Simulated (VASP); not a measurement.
A run of VASP 6.6.1 is set up as follows.

Contents of POSCAR:

```
CdTe
1.0
    0.0000000000      3.2799012430      3.2799012430
    3.2799012430      0.0000000000      3.2799012430
    3.2799012430      3.2799012430      0.0000000000
Cd Te
1 1
Direct
    0.0000000000      0.0000000000      0.0000000000
    0.2500000000      0.2500000000      0.2500000000
```

File INCAR.step1:

```
PREC     = Accurate       # precision mode
ENCUT    = 500            # plane-wave cutoff, eV
EDIFF    = 1E-8           # SCF threshold, eV
ISMEAR   = 0              # smearing method
SIGMA    = 0.01           # smearing width, eV
LREAL    = False          # projectors in reciprocal space
LASPH    = True           # aspherical terms in the spheres
NELM     = 80             # most SCF steps
ALGO     = Normal         # electronic algorithm
LWAVE    = True           # write WAVECAR
LCHARG   = False          # write CHGCAR
GGA      = PE             # functional
```

INCAR.step2

```
PREC     = Accurate       # precision mode
ENCUT    = 500            # plane-wave cutoff, eV
EDIFF    = 1E-8           # SCF threshold, eV
ISMEAR   = 0              # smearing method
SIGMA    = 0.01           # smearing width, eV
LREAL    = False          # projectors in reciprocal space
LASPH    = True           # aspherical terms in the spheres
NELM     = 1              # most SCF steps
ALGO     = Exact          # electronic algorithm
LWAVE    = True           # write WAVECAR
LCHARG   = False          # write CHGCAR
GGA      = PE             # functional
NBANDS   = 159            # bands
LOPTICS  = True           # frequency-dependent dielectric function
ISTART   = 1
```

INCAR.step3

```
PREC     = Accurate       # precision mode
ENCUT    = 500            # plane-wave cutoff, eV
EDIFF    = 1E-8           # SCF threshold, eV
ISMEAR   = 0              # smearing method
SIGMA    = 0.01           # smearing width, eV
LREAL    = False          # projectors in reciprocal space
LASPH    = True           # aspherical terms in the spheres
ALGO     = EVGW0          # electronic algorithm
LWAVE    = False          # write WAVECAR
LCHARG   = False          # write CHGCAR
GGA      = PE             # functional
NELMGW   = 1            
NBANDS   = 159            # bands
ENCUTGW  = 100.0          # cutoff of the response function
NOMEGA   = 48             # frequency points
PRECFOCK = Fast         
ISTART   = 1            
NBANDSGW = 17
```

The input KPOINTS:

```
Automatic mesh
0
Gamma
  2 2 2
```

Potentials or basis: VASP PAW PBE potentials, release 64 (Cd_GW, Te_GW).

Launch:

```sh
$ cat potpaw_PBE.64/Cd_GW/POTCAR potpaw_PBE.64/Te_GW/POTCAR > POTCAR
$ cp INCAR.step1 INCAR
$ mpirun -np 1 vasp_std > vasp.out
$ cp INCAR.step2 INCAR
$ mpirun -np 1 vasp_std > vasp.out
$ cp INCAR.step3 INCAR
$ mpirun -np 1 vasp_std > vasp.out
```

(1) What does it give for the quasiparticle gap?

(2) What does it give for the least direct quasiparticle gap?

(3) Estimate the band gap on the k mesh, mean-field level.

Answers

(1) 1.18 eV.

(2) 1.18 eV.

(3) 0.52 eV, direct.

Caveat: the k points lie up to 0.83 Å⁻¹ apart; screening cutoff and mesh are small and nothing is extrapolated, so the quasiparticle values aren't converged; spin-orbit coupling is left out, which moves the levels of the heavy elements.

The VASP run behind this (2 atoms in its input) took 68 s of wall time on one MPI rank of Intel Xeon Platinum 8124M (Skylake/Cascade Lake). The host was shared with other jobs.

Checking the settings:

There is a warning in the output of the VASP run above:

```
Automatic setting of frequency mesh for GW failed. Frequency mesh
properly not suitable for determining QP energies. Consider
increasing number of kpoints.
```

The frequency grid, with NOMEGA = 48 and OMEGAMAX left to VASP, is too coarse for a Kohn–Sham gap of 0.52 eV. The warning speaks of k-points, but it appears when OMEGAMAX/NOMEGA is more than about half the Kohn–Sham gap, and a denser frequency grid ends it on the same k mesh.

So the calculation was run again with these lines in the INCAR, and nothing else changed:

```
NOMEGA = 128
OMEGAMAX = 30
```

The warning no longer appears. A third run, with NOMEGA = 224, tests whether that is enough.

|  | first run | second run | third run |
| --- | --- | --- | --- |
| quasiparticle gap (eV) | 1.18 | 1.15 | 1.15 |

Here the coarse grid did little harm: the three gaps lie within 0.03 eV. That could only be known by checking. The k mesh, the bands and the response cutoff are unchanged, so this says nothing about their convergence.

All runs used VASP 6.6.1, the later ones in a build with local bug fixes that don't change this comparison. The second took 58 s on one core of an Intel Xeon 6975P-C, on a shared host.
